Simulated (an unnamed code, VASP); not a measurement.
# Cross-check of BP between VASP and the unnamed code, part 2 of 2

One calculation is typed for both programs; each brings its own data sets. How far apart do they land? The cell is taken from a series of runs on this material, whose earlier steps may have relaxed, scaled, displaced or heated it; both programs get it as it stands.

VASP 6.6.1 and the unnamed code.

So far: Starting point; the unnamed code: zone-centre phonons, LDA.

### 3. VASP: zone-centre phonons, LDA

Level of this step: LDA; plane waves and PAW (B, P) (VASP).

The same cell, functional (in two slightly different forms) and mesh now go to VASP, with its own data sets.

Lines of VASP's logs that name or quote its potential files are left out.

Contents of INCAR:

```
SYSTEM = BP
PREC = Accurate
ENCUT = 500
EDIFF = 1E-08
NELM = 120
ISMEAR = 0
SIGMA = 0.01
LREAL = .FALSE.
ALGO = Normal
GGA = CA
NBANDS = 10
LORBIT = 11
LWAVE = .FALSE.
LCHARG = .FALSE.
ISIF = 2
LDIPOL = .TRUE.
IDIPOL = 3
DIPOL = 0.5 0.5 0.42
LVHAR = .TRUE.
IBRION = 8
LASPH = .TRUE.
GGA_COMPAT = .FALSE.
EFERMI = MIDGAP
NELMDL = -8
KPAR = 2
```

Contents of POSCAR:

```
BP
1.0
    3.0837028154      0.0000000000      0.0000000000
   -1.5418514077      2.7531597690      0.0000000000
    0.0000000000      0.0000000000     23.8000000000
B P
1 1
Direct
    0.3347731898      0.6695463795      0.4201680672
    0.6652268102      0.3304536205      0.4201680672
```

Contents of KPOINTS:

```
Automatic mesh
0
Gamma
12 12 1
0 0 0
```

The projector-augmented-wave data sets are B and P (LDA family, release 64).

Command:

```console
> mpirun -np 2 vasp_std
```

Numbers of over 12 decimals in the logs are rounded to 6 here.

What it wrote:

```text
[banner, memory and clock lines left out]
running    2 mpi-ranks, on    1 nodes
 distrk:  each k-point on    1 cores,    2 groups
 distr:  one band on    1 cores,    1 groups

 POSCAR found type information on POSCAR B P
 POSCAR found :  2 types and       2 ions
 LDA part: xc-table for (Slater(with rela. corr.)+CA(PZ))
 , standard interpolation
 POSCAR, INCAR and KPOINTS ok, starting setup
 FFT: planning ... GRIDC
 FFT: planning ... GRID_SOFT
 FFT: planning ... GRID
 WAVECAR not read
 entering main loop
       N       E                     dE             d eps       ncg     rms          rms(c)
DAV:   1     0.511623373557E+02    0.51162E+02   -0.25055E+03   860   0.502E+02
DAV:   2    -0.935619017012E+01   -0.60519E+02   -0.50923E+02  1258   0.937E+01
DAV:   3    -0.145041157980E+02   -0.51479E+01   -0.47893E+01  1252   0.379E+01
DAV:   4    -0.145810833623E+02   -0.76968E-01   -0.76808E-01  1408   0.456E+00
DAV:   5    -0.145816742586E+02   -0.59090E-03   -0.59060E-03  1316   0.286E-01
DAV:   6    -0.145816775954E+02   -0.33368E-05   -0.33366E-05  1410   0.245E-02
DAV:   7    -0.145816776156E+02   -0.20137E-07   -0.20143E-07  1410   0.178E-03
DAV:   8    -0.145816776165E+02   -0.91040E-09   -0.91296E-09  1466   0.223E-04    0.811E+00
DAV:   9    -0.135452108224E+02    0.10365E+01   -0.33901E+00  1050   0.744E+00    0.413E+00
DAV:  10    -0.133382917667E+02    0.20692E+00   -0.44612E-01  1242   0.343E+00    0.140E+00
DAV:  11    -0.133150866352E+02    0.23205E-01   -0.80785E-02  1178   0.137E+00    0.352E-01
DAV:  12    -0.133132155700E+02    0.18711E-02   -0.27205E-03  1144   0.299E-01    0.133E-01
DAV:  13    -0.133129668586E+02    0.24871E-03   -0.84477E-04  1158   0.157E-01    0.581E-02
DAV:  14    -0.133129816792E+02   -0.14821E-04   -0.74366E-04  1026   0.104E-01    0.468E-02
[...]
DAV:  20    -0.133144346171E+02   -0.83550E-04   -0.61484E-06  1114   0.722E-03    0.153E-03
DAV:  21    -0.133144460425E+02   -0.11425E-04   -0.32228E-07  1228   0.208E-03    0.102E-03
DAV:  22    -0.133144531728E+02   -0.71303E-05   -0.20445E-07  1052   0.145E-03    0.408E-04
DAV:  23    -0.133144539524E+02   -0.77962E-06   -0.96719E-09  1210   0.438E-04    0.170E-04
DAV:  24    -0.133144546773E+02   -0.72491E-06   -0.78025E-09   980   0.330E-04    0.788E-05
DAV:  25    -0.133144548008E+02   -0.12344E-06   -0.13017E-09  1134   0.140E-04    0.482E-05
DAV:  26    -0.133144548322E+02   -0.31456E-07   -0.17632E-10  1026   0.565E-05    0.231E-05
DAV:  27    -0.133144548371E+02   -0.48954E-08   -0.15960E-11  1040   0.245E-05
   1 F= -.13314455E+02 E0= -.13314455E+02  d E =0.000000E+00
 Linear response reoptimize wavefunctions to high precision
DAV:   1    -0.133144548372E+02   -0.72760E-10    0.10134E-11   988   0.162E-05
 Linear response DOF=           6
 Linear response progress:
  Degree of freedom:   1/  6
       N       E                     dE             d eps       ncg     rms          rms(c)
RMM:   1    -0.505653024978E-01   -0.50565E-01    0.82520E-03  3305   0.128E+00
RMM:   2    -0.474834809677E-01    0.30818E-02   -0.17411E-03  2710   0.276E-01    0.211E-01
RMM:   3    -0.471075346505E-01    0.37595E-03   -0.80530E-04  2321   0.149E-01    0.109E-01
RMM:   4    -0.475834916233E-01   -0.47596E-03   -0.74007E-04  2371   0.140E-01    0.136E-02
RMM:   5    -0.475229343858E-01    0.60557E-04   -0.22608E-05  2498   0.318E-02    0.216E-03
RMM:   6    -0.475305395405E-01   -0.76052E-05   -0.97035E-07  2746   0.552E-03    0.145E-03
RMM:   7    -0.475238103086E-01    0.67292E-05   -0.45942E-08  2619   0.219E-03    0.677E-04
RMM:   8    -0.475299930378E-01   -0.61827E-05    0.94812E-08  2793   0.122E-03    0.831E-05
RMM:   9    -0.475297423010E-01    0.25074E-06    0.24328E-07  2993   0.306E-04    0.375E-05
RMM:  10    -0.475296383060E-01    0.10400E-06    0.29260E-08  3051   0.105E-04    0.703E-06
RMM:  11    -0.475295976855E-01    0.40621E-07    0.33065E-08  3128   0.694E-05    0.501E-06
RMM:  12    -0.475295832341E-01    0.14451E-07    0.35384E-08  3135   0.599E-05    0.924E-07
RMM:  13    -0.475295784536E-01    0.47805E-08    0.19130E-08  3075   0.574E-05    0.665E-07
 first order change of Fermi-energy  -0.20736E-04
 force on displaced ion       1 direction 1 : -31.790   0.023   0.000
 Linear response progress:
  Degree of freedom:   2/  6
       N       E                     dE             d eps       ncg     rms          rms(c)
RMM:   1    -0.495197295697E-01   -0.49520E-01    0.17297E-02  1889   0.128E+00
RMM:   2    -0.473313175599E-01    0.21884E-02   -0.18029E-03  1603   0.281E-01    0.214E-01
RMM:   3    -0.469146908428E-01    0.41663E-03   -0.89143E-04  1346   0.155E-01    0.110E-01
RMM:   4    -0.473794489919E-01   -0.46476E-03   -0.79729E-04  1430   0.143E-01    0.142E-02
RMM:   5    -0.473101727173E-01    0.69276E-04   -0.25061E-05  1565   0.331E-02    0.218E-03
RMM:   6    -0.473192612027E-01   -0.90885E-05   -0.12802E-06  1702   0.589E-03    0.142E-03
RMM:   7    -0.473114022082E-01    0.78590E-05   -0.20343E-07  1606   0.240E-03    0.697E-04
RMM:   8    -0.473170967479E-01   -0.56945E-05   -0.64381E-08  1662   0.117E-03    0.840E-05
RMM:   9    -0.473169498285E-01    0.14692E-06   -0.79660E-09  1685   0.300E-04    0.485E-05
RMM:  10    -0.473168793608E-01    0.70468E-07   -0.36602E-10  1773   0.114E-04    0.169E-05
[...]
RMM:   1    -0.470343843259E-01   -0.47034E-01   -0.96887E-04  1880   0.924E-01
RMM:   2    -0.470982911665E-01   -0.63907E-04   -0.60586E-04  1631   0.154E-01    0.142E-01
RMM:   3    -0.470204234165E-01    0.77868E-04   -0.10343E-04  1441   0.608E-02    0.808E-02
RMM:   4    -0.472734160155E-01   -0.25299E-03   -0.10755E-04  1661   0.608E-02    0.804E-03
RMM:   5    -0.472759303028E-01   -0.25143E-05   -0.86693E-06  1679   0.149E-02    0.397E-03
RMM:   6    -0.473067278909E-01   -0.30798E-04   -0.31651E-06  1645   0.725E-03    0.168E-03
RMM:   7    -0.473289726725E-01   -0.22245E-04   -0.99151E-07  1655   0.321E-03    0.107E-03
RMM:   8    -0.473646834074E-01   -0.35711E-04   -0.25614E-06  1763   0.421E-03    0.550E-04
RMM:   9    -0.473624423038E-01    0.22411E-05   -0.28729E-07  1815   0.145E-03    0.280E-04
RMM:  10    -0.473639971448E-01   -0.15548E-05   -0.50295E-07  1811   0.158E-03    0.215E-04
RMM:  11    -0.473625792961E-01    0.14178E-05   -0.68036E-08  1866   0.734E-04    0.134E-04
RMM:  12    -0.473610328014E-01    0.15465E-05   -0.15035E-08  1870   0.344E-04    0.496E-05
RMM:  13    -0.473604503158E-01    0.58249E-06   -0.44987E-09  1853   0.200E-04    0.177E-05
RMM:  14    -0.473605400071E-01   -0.89691E-07   -0.19011E-09  1867   0.937E-05    0.132E-05
RMM:  15    -0.473609288787E-01   -0.38887E-06   -0.16320E-09  1834   0.765E-05    0.719E-06
RMM:  16    -0.473611786840E-01   -0.24981E-06   -0.23837E-09  1829   0.503E-05    0.362E-06
RMM:  17    -0.473614880272E-01   -0.30934E-06   -0.60634E-09  1801   0.462E-05    0.137E-06
RMM:  18    -0.473615513448E-01   -0.63318E-07   -0.81558E-09  1688   0.394E-05    0.123E-06
RMM:  19    -0.473615737537E-01   -0.22409E-07   -0.62721E-09  1692   0.389E-05    0.557E-07
RMM:  20    -0.473615756175E-01   -0.18638E-08   -0.19671E-09  1692   0.373E-05    0.424E-07
 first order change of Fermi-energy   0.41609E-01
 force on displaced ion       1 direction 3 :  -0.000   0.000   0.619
 Linear response progress:
  Degree of freedom:   4/  6
       N       E                     dE             d eps       ncg     rms          rms(c)
RMM:   1    -0.472352742790E-01   -0.47235E-01    0.39632E-03  3306   0.155E+00
RMM:   2    -0.444705813697E-01    0.27647E-02   -0.15787E-03  2620   0.294E-01    0.209E-01
RMM:   3    -0.445496067663E-01   -0.79025E-04   -0.24239E-04  2384   0.925E-02    0.111E-01
RMM:   4    -0.449911796777E-01   -0.44157E-03   -0.20817E-04  2483   0.757E-02    0.148E-02
RMM:   5    -0.449814822049E-01    0.96975E-05   -0.78635E-06  2639   0.161E-02    0.858E-03
RMM:   6    -0.449635128415E-01    0.17969E-04   -0.54819E-07  2661   0.446E-03    0.618E-03
RMM:   7    -0.449680014341E-01   -0.44886E-05   -0.66256E-08  2554   0.129E-03    0.434E-04
RMM:   8    -0.449690122716E-01   -0.10108E-05    0.40832E-08  2846   0.338E-04    0.106E-04
RMM:   9    -0.449685290618E-01    0.48321E-06    0.88422E-08  2916   0.153E-04    0.227E-05
RMM:  10    -0.449686627226E-01   -0.13366E-06    0.41273E-08  3036   0.921E-05    0.947E-06
RMM:  11    -0.449686221442E-01    0.40578E-07    0.89165E-08  2958   0.788E-05    0.458E-06
RMM:  12    -0.449686260932E-01   -0.39490E-08   -0.11750E-08  3101   0.752E-05    0.686E-07
 first order change of Fermi-energy  -0.30004E-04
 force on displaced ion       2 direction 1 : -31.787   0.035   0.000
 Linear response progress:
  Degree of freedom:   5/  6
       N       E                     dE             d eps       ncg     rms          rms(c)
RMM:   1    -0.472156954218E-01   -0.47216E-01    0.15491E-02  1908   0.156E+00
RMM:   2    -0.454075101840E-01    0.18082E-02   -0.17624E-03  1506   0.305E-01    0.216E-01
RMM:   3    -0.454915155685E-01   -0.84005E-04   -0.27796E-04  1386   0.988E-02    0.113E-01
RMM:   4    -0.459451507557E-01   -0.45364E-03   -0.21288E-04  1524   0.772E-02    0.158E-02
RMM:   5    -0.459392671360E-01    0.58836E-05   -0.81933E-06  1603   0.168E-02    0.910E-03
RMM:   6    -0.459217556295E-01    0.17512E-04   -0.66192E-07  1675   0.447E-03    0.674E-03
RMM:   7    -0.459228088130E-01   -0.10532E-05   -0.21303E-07  1615   0.152E-03    0.997E-04
RMM:   8    -0.459247036147E-01   -0.18948E-05   -0.10493E-08  1684   0.437E-04    0.391E-04
RMM:   9    -0.459246999600E-01    0.36547E-08    0.85648E-09  1685   0.186E-04    0.729E-05
 first order change of Fermi-energy   0.40041E-01
 force on displaced ion       2 direction 2 :   0.000 -31.211   0.000
 Linear response progress:
  Degree of freedom:   6/  6
       N       E                     dE             d eps       ncg     rms          rms(c)
RMM:   1    -0.720730482970E-01   -0.72073E-01    0.42375E-03  1908   0.112E+00
RMM:   2    -0.721785048384E-01   -0.10546E-03   -0.77613E-04  1634   0.184E-01    0.115E-01
RMM:   3    -0.712310226741E-01    0.94748E-03   -0.76189E-04  1542   0.107E-01    0.658E-02
RMM:   4    -0.712230251678E-01    0.79975E-05   -0.16978E-04  1674   0.521E-02    0.249E-02
RMM:   5    -0.714611506825E-01   -0.23813E-03   -0.15924E-05  1630   0.220E-02    0.600E-03
RMM:   6    -0.716668541764E-01   -0.20570E-03   -0.13620E-05  1660   0.146E-02    0.449E-03
RMM:   7    -0.717821820265E-01   -0.11533E-03   -0.77562E-06  1691   0.808E-03    0.196E-03
RMM:   8    -0.718119862412E-01   -0.29804E-04   -0.42399E-06  1764   0.558E-03    0.943E-04
RMM:   9    -0.718062951949E-01    0.56910E-05   -0.16160E-06  1798   0.313E-03    0.472E-04
RMM:  10    -0.717994712970E-01    0.68239E-05   -0.41767E-07  1758   0.171E-03    0.258E-04
RMM:  11    -0.717899335337E-01    0.95378E-05   -0.12865E-07  1834   0.894E-04    0.856E-05
RMM:  12    -0.717854112171E-01    0.45223E-05   -0.18488E-08  1782   0.388E-04    0.765E-05
RMM:  13    -0.717834014280E-01    0.20098E-05   -0.28778E-09  1842   0.233E-04    0.175E-05
RMM:  14    -0.717834506197E-01   -0.49192E-07    0.34544E-09  1804   0.880E-05    0.578E-06
RMM:  15    -0.717836754840E-01   -0.22486E-06    0.37055E-09  1799   0.805E-05    0.456E-06
RMM:  16    -0.717841968732E-01   -0.52139E-06   -0.34176E-08  1762   0.646E-05    0.407E-06
RMM:  17    -0.717847317966E-01   -0.53492E-06   -0.65146E-08  1803   0.628E-05    0.220E-06
RMM:  18    -0.717848914893E-01   -0.15969E-06   -0.28296E-08  1682   0.586E-05    0.648E-07
RMM:  19    -0.717849313756E-01   -0.39886E-07   -0.61662E-08  1669   0.572E-05    0.386E-07
RMM:  20    -0.717849380762E-01   -0.67006E-08   -0.49384E-08  1684   0.569E-05    0.178E-07
 first order change of Fermi-energy   0.67912E-01
 force on displaced ion       2 direction 3 :   0.000   0.001  -8.121
 Linear response finished
```

From OUTCAR (step 3):

```text
ion  position               nearest neighbor table
   1  0.335  0.670  0.420-   2 1.80   2 1.80   2 1.82
   2  0.665  0.330  0.420-   1 1.80   1 1.80   1 1.82

  LATTYP: Found a base centered orthorhombic cell.
 ALAT       =     3.0837028154
 B/A-ratio  =     1.7856193893
 C/A-ratio  =     7.7179940561

 Subroutine GETGRP returns: Found  4 space group operations
 (whereof  2 operations were pure point group operations)

The static configuration has the point symmetry C_1h.
 The point group associated with its full space group is C_2v.

 Found     43 irreducible k-points:

   k-points           NKPTS =     43   k-points in BZ     NKDIM =     43   number of bands    NBANDS=     10

   dimension x,y,z NGX =    24 NGY =   24 NGZ =  180
   dimension x,y,z NGXF=    48 NGYF=   48 NGZF=  360

   ENCUT  =  500.0 eV  36.75 Ry    6.06 a.u.   5.62  5.75 43.39*2*pi/ulx,y,z

   NELECT =       8.0000    total number of electrons

 k-points in reciprocal lattice and weights: Automatic mesh
   0.00000000  0.00000000  0.00000000       0.007
   0.08333333 -0.00000000  0.00000000       0.028
   0.16666667 -0.00000000  0.00000000       0.028
   0.25000000 -0.00000000  0.00000000       0.028
   0.33333333 -0.00000000  0.00000000       0.028
   0.41666667  0.00000000  0.00000000       0.028
   0.50000000 -0.00000000  0.00000000       0.014
   0.00000000  0.08333333  0.00000000       0.014
   0.08333333  0.08333333  0.00000000       0.028
[...]
0.16666667  0.41666667  0.00000000       0.014
   0.00000000  0.50000000  0.00000000       0.007

 dipolmoment           0.000000      0.000000      0.000000 electrons x Angstroem

 average (electrostatic) potential at core
       1 -41.2002       2 -93.1350

  Total        2.5420718      0.7331188     -0.0088980      0.0000000      0.0000000      0.0000000
  in kB       20.1566106      5.8130495     -0.0705541      0.0000000      0.0000000      0.0000000
  external PRESSURE =       8.6330353 kB  Pullay stress =       0.0000000 kB

  energy-cutoff  :      500.00
  volume of cell :      202.06
      direct lattice vectors                 reciprocal lattice vectors
     3.083702815  0.000000000  0.000000000     0.324285465  0.181609511  0.000000000
    -1.541851408  2.753159769  0.000000000     0.000000000  0.363219022  0.000000000
     0.000000000  0.000000000 23.800000000     0.000000000  0.000000000  0.042016807

 POSITION                                       TOTAL-FORCE (eV/Angst)
 -----------------------------------------------------------------------------------
      0.00000      1.84337     10.00000         0.000000     -0.001464      0.000000
      1.54185      0.90979     10.00000        -0.000000      0.001464      0.000000
 -----------------------------------------------------------------------------------
    total drift:                               -0.000001      0.000017      0.000004

 Eigenvectors and eigenvalues of the dynamical matrix
 ----------------------------------------------------

   1 f  =   31.136672 THz   195.637479 2PiTHz 1038.607577 cm-1   128.770870 meV
             X         Y         Z           dx          dy          dz
      0.000000  1.843368 10.000000     0.860982    0.000000    0.000000
      1.541851  0.909792 10.000000    -0.508635    0.000000    0.000000

   2 f  =   30.846444 THz   193.813925 2PiTHz 1028.926625 cm-1   127.570585 meV
             X         Y         Z           dx          dy          dz
      0.000000  1.843368 10.000000     0.000000    0.860919    0.000000
      1.541851  0.909792 10.000000     0.000000   -0.508743    0.000000

   3 f  =    9.410126 THz    59.125568 2PiTHz  313.888030 cm-1    38.917138 meV
             X         Y         Z           dx          dy          dz
      0.000000  1.843368 10.000000     0.000000    0.000000   -0.438922
      1.541851  0.909792 10.000000     0.000000    0.000000    0.898525

   4 f/i=    0.000704 THz     0.004421 2PiTHz    0.023468 cm-1     0.002910 meV
             X         Y         Z           dx          dy          dz
      0.000000  1.843368 10.000000    -0.508635    0.000000    0.000000
      1.541851  0.909792 10.000000    -0.860982    0.000000    0.000000

   5 f/i=    0.003170 THz     0.019921 2PiTHz    0.105756 cm-1     0.013112 meV
             X         Y         Z           dx          dy          dz
      0.000000  1.843368 10.000000     0.000000   -0.508743    0.000000
      1.541851  0.909792 10.000000     0.000000   -0.860919    0.000000

   6 f/i=    6.202634 THz    38.972296 2PiTHz  206.897584 cm-1    25.652020 meV
             X         Y         Z           dx          dy          dz
      0.000000  1.843368 10.000000     0.000000    0.000000    0.898525
      1.541851  0.909792 10.000000     0.000000    0.000000    0.438922

 ELASTIC MODULI CONTR FROM IONIC RELAXATION (kBar)
 Direction    XX          YY          ZZ          XY          YZ          ZX
 --------------------------------------------------------------------------------
 XX         -72.2613     58.4798     -0.0205      0.0000      0.0000      0.0000
 YY          58.4798    -47.3268      0.0166     -0.0000      0.0000      0.0000
 ZZ          -0.0205      0.0166     -0.0000      0.0000      0.0000      0.0000
 XY           0.0000     -0.0000      0.0000    -74.4644      0.0000      0.0000
 YZ           0.0000      0.0000      0.0000      0.0000     -0.0000      0.0000
 ZX           0.0000      0.0000      0.0000      0.0000      0.0000      0.0000
 --------------------------------------------------------------------------------

 vacuum level on the upper side and lower side of the slab         1.422         1.422
```

The gap is read on the k-mesh alone, so it is an upper bound where the band edges lie off the mesh. Energies printed during the response cycles are not total energies of the cell.

### 4. Side by side

Known differences besides the potentials themselves: the two LDA forms differ slightly; fixed occupations in the unnamed code, narrow Gaussian smearing in VASP; the unnamed code cuts the interaction across the vacuum, VASP repeats the sheet with a dipole correction (LDIPOL); the cutoff is 420 eV in the unnamed code and 500 eV in VASP; VASP's log shows a relativistic correction to its local exchange, the unnamed code's none. Total energies have different zeros and are not compared.

The two programs side by side:

```csv
quantity,unnamed code,VASP,difference
frequency 1 of the sorted lists (cm⁻¹),0.0,-206.9,+206.9
```

That frequency is where the two lists differ most. Here are all the zone-centre modes by rising frequency (cm⁻¹; imaginary ones negative). Three are rigid translations and should lie at zero:

```csv
program,modes
unnamed code,"0.0, 0.0, 0.0, 298.8, 1032.0, 1041.4"
VASP,"-206.9, -0.1, 0.0, 313.9, 1028.9, 1038.6"
```

Not compared: the zone-centre modes one by one (VASP has an acoustic mode far from zero). Where the cell holds vacuum, a pressure given here is an average over it and none of the material.

### 5. What came out

```yaml
difference_in_frequency_1_of_the_sorted_lists_zone_centre_phonons_lda: 207 cm⁻¹
```

In words: The difference in frequency 1 of the sorted lists is 207 cm⁻¹ (zone-centre phonons, LDA). What causes the difference of the zone-centre phonons, LDA pair stays open here. How closely two codes agree says nothing of how well the functional describes the real material.

### A fault in the set-up: the dipole correction in a response run

The input of VASP's phonon run in step 3 combines linear response (IBRION = 8) with the dipole correction (LDIPOL). VASP doesn't warn of that, but in this version the combination can spoil the modes that move atoms along the normal. The modes show it: a free slab can be moved in any direction at no cost, so three of them must be zero, yet only two lie within 10 cm⁻¹ of zero.

The rerun leaves the dipole correction out. Changes to INCAR:

```diff
-LDIPOL = .TRUE.
-IDIPOL = 3
-DIPOL = 0.5 0.5 0.42
-LVHAR = .TRUE.
```

The runs of the test:

| run | LDIPOL |
| --- | --- |
| first run | on |
| rerun | off |
| finite displacements | on |

The modes in cm⁻¹, with imaginary ones negative and each column sorted, so that a row need not be the same vibration throughout:

| no. | first run | rerun | finite displacements | unnamed code, unchanged |
| --- | --- | --- | --- | --- |
| 1 | -206.9 | -0.1 | 0.0 | 0.0 |
| 2 | -0.1 | 0.0 | 0.0 | 0.0 |
| 3 | 0.0 | 0.0 | 0.0 | 0.0 |
| 4 | 313.9 | 300.2 | 300.4 | 298.8 |
| 5 | 1028.9 | 1028.9 | 1029.1 | 1032.0 |
| 6 | 1038.6 | 1038.6 | 1038.8 | 1041.4 |

Finite displacements (IBRION = 6) are an independent check, and do work with the dipole correction. Row by row, the rerun and that check differ by at most 0.2 cm⁻¹. The first run was on 2 MPI ranks of Intel Xeon Platinum 8488C (Sapphire Rapids), shared host. The new runs used another build of VASP 6.6.1, on 2 MPI ranks of AMD EPYC (Zen 4) in a virtual machine, shared host.

Row by row, the first run and the rerun differ most at no. 1 (-206.9 against -0.1 cm⁻¹) and no. 4 (313.9 against 300.2 cm⁻¹). Row by row, the rerun and the unnamed code differ by at most 3.1 cm⁻¹. These values supersede the first ones. Other numbers and conclusions above still rest on the first settings, and may be off too.

[Lines on the potential files, build, host, timing and source positions are cut from VASP's logs without a mark.]

[Logs are printed without paths, hosts, clocks, repeated set-up lines and the standing remarks that a program may print on its own settings, such as how far it seeks lower states.]

[Hosts, paths, dates, database ids (printed as entryN), source tags and the programs' standing remarks are cut or masked in the printed files.]

[VASP runs that did not converge can be left out without a line of their own.]
